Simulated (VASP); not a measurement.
# Zr: relaxation of cell and atoms with PBE

Zr:

```xyz
4
Lattice="4.7800 0.0000 0.0000 0.0000 4.7800 0.0000 0.0000 0.0000 4.7800" Properties=species:S:1:pos:R:3 pbc="T T T"
Zr    0.1434    0.1434    0.1434
Zr    2.2466    4.6366    2.5334
Zr    2.5334    2.2466    4.6366
Zr    4.6366    2.5334    2.2466
```

```json
{
 "Program": "VASP 6.6.1",
 "Task": "relaxation of cell and atoms",
 "Functional": "PBE",
 "Potentials or basis": "VASP PAW PBE potentials, release 64 (Zr_sv)",
 "Cutoff": "600 eV",
 "k mesh": "4 × 4 × 4",
 "Occupations": "gaussian, width 0.1 eV",
 "Spin": "no spin polarisation",
 "Dipole correction": "no",
 "Further INCAR settings": "ALGO = Normal; EDIFF = 1e-06; IBRION = 2; EDIFFG = -0.04; NSW = 90; ISIF = 3"
}
```

```
Relaxed volume                        : 23.19 Å³/atom
Relaxed cell                          : a = 4.527 Å, b = 4.527 Å, c = 4.527 Å, α = 90.00°, β = 90.00°, γ = 90.00°
Space group after relaxing (to 0.1 Å) : Fm-3m (No. 225)
Energy gained by relaxing             : 296.7 meV/atom
Ionic steps                           : 8
Pressure after relaxing               : 0.0 GPa
Largest force after relaxing          : 0.010 eV/Å
```

Forces on the atoms (eV/Å):
```
Zr  -0.006 -0.006 -0.006
Zr   0.006  0.006 -0.006
Zr  -0.006  0.006  0.006
Zr   0.006 -0.006  0.006
```

The path:
```tsv
step	energy change (eV)	largest force (eV/Å)	pressure (GPa)	volume (Å³)
1	0.0000	1.0736	-9.59	109.22
2	-0.5023	1.2501	9.99	85.36
3	-0.6617	1.2744	1.69	92.27
4	-0.9450	0.8876	1.89	91.69
5	-1.1591	0.2291	2.09	90.80
6	-1.1707	0.0224	2.35	90.53
7	-1.1483	0.0065	-3.32	96.33
8	-1.1867	0.0102	-0.03	92.76
```

Final structure:
```xyz
4
Lattice="4.5268 0.0000 0.0000 0.0000 4.5268 0.0000 0.0000 0.0000 4.5268" Properties=species:S:1:pos:R:3 pbc="T T T"
Zr    0.0009    0.0009    0.0009
Zr    2.2624    4.5258    2.2643
Zr    2.2643    2.2624    4.5258
Zr    4.5258    2.2643    2.2624
```

Levels at points of the mesh, in eV from the Fermi level:
```csv
k point,band 20,band 21,band 22,band 23,band 24,band 25,band 26,band 27,band 28
"(0.00, 0.00, 0.00)",-3.02,-2.22,-2.22,-2.22,0.95,0.95,0.95,2.98,2.98
"(0.50, 0.00, 0.00)",-1.77,-0.95,-0.95,-0.42,-0.42,-0.42,-0.42,1.21,1.21
"(0.50, 0.50, 0.00)",-1.93,-0.44,-0.44,-0.44,-0.44,-0.23,-0.23,-0.22,-0.22
"(0.50, 0.50, 0.50)",-2.98,0.77,0.77,0.77,0.77,0.77,0.77,0.77,0.77
```

Run time: 4.5 min on 1 thread of Intel(R) Xeon(R) Platinum 8488C (Sapphire Rapids), on a shared host, peak memory 0.25 GiB.

Caveat: the volume moved by over 15 % at a fixed basis, so the end points are rough; the highest band isn't always empty, so the run may have too few bands.

Checking the settings:

There is a warning in the output of the VASP run above:

```
Your highest band is occupied at some k-points! Unless you are
performing a calculation for an insulator or semiconductor, without
unoccupied bands, you have included TOO FEW BANDS!! Please increase
the parameter NBANDS in file INCAR to ensure that the highest band
is unoccupied at all k-points. It is always recommended to include
a few unoccupied bands to accelerate the convergence of
molecular-dynamics runs (even for insulators or semiconductors),
since the presence of unoccupied bands improves wavefunction
prediction and helps to suppress 'band-crossings'.
```

With 28 bands the highest one wasn't always empty. A run without an empty band can't tell whether further states should be occupied, and if they should, its results are off.

The run was repeated with this line in the INCAR, all else as before:

```
NBANDS = 40
```

The warning no longer appears.

|  | first run | second run |
| --- | --- | --- |
| relaxed volume per atom (Å³) | 23.19 | 23.19 |
| relaxed length of the first cell vector (Å) | 4.527 | 4.527 |

Here the values hardly move, which could only be known by checking.

Both runs used VASP 6.6.1, the later one in a build with local bug fixes. The second took 275 s on one core of an Intel Xeon Platinum 8259CL, on a shared host.

The run was started with:

```sh
cat potpaw_PBE.64/Zr_sv/POTCAR > POTCAR
mpirun -np 1 vasp_std > vasp.out
```
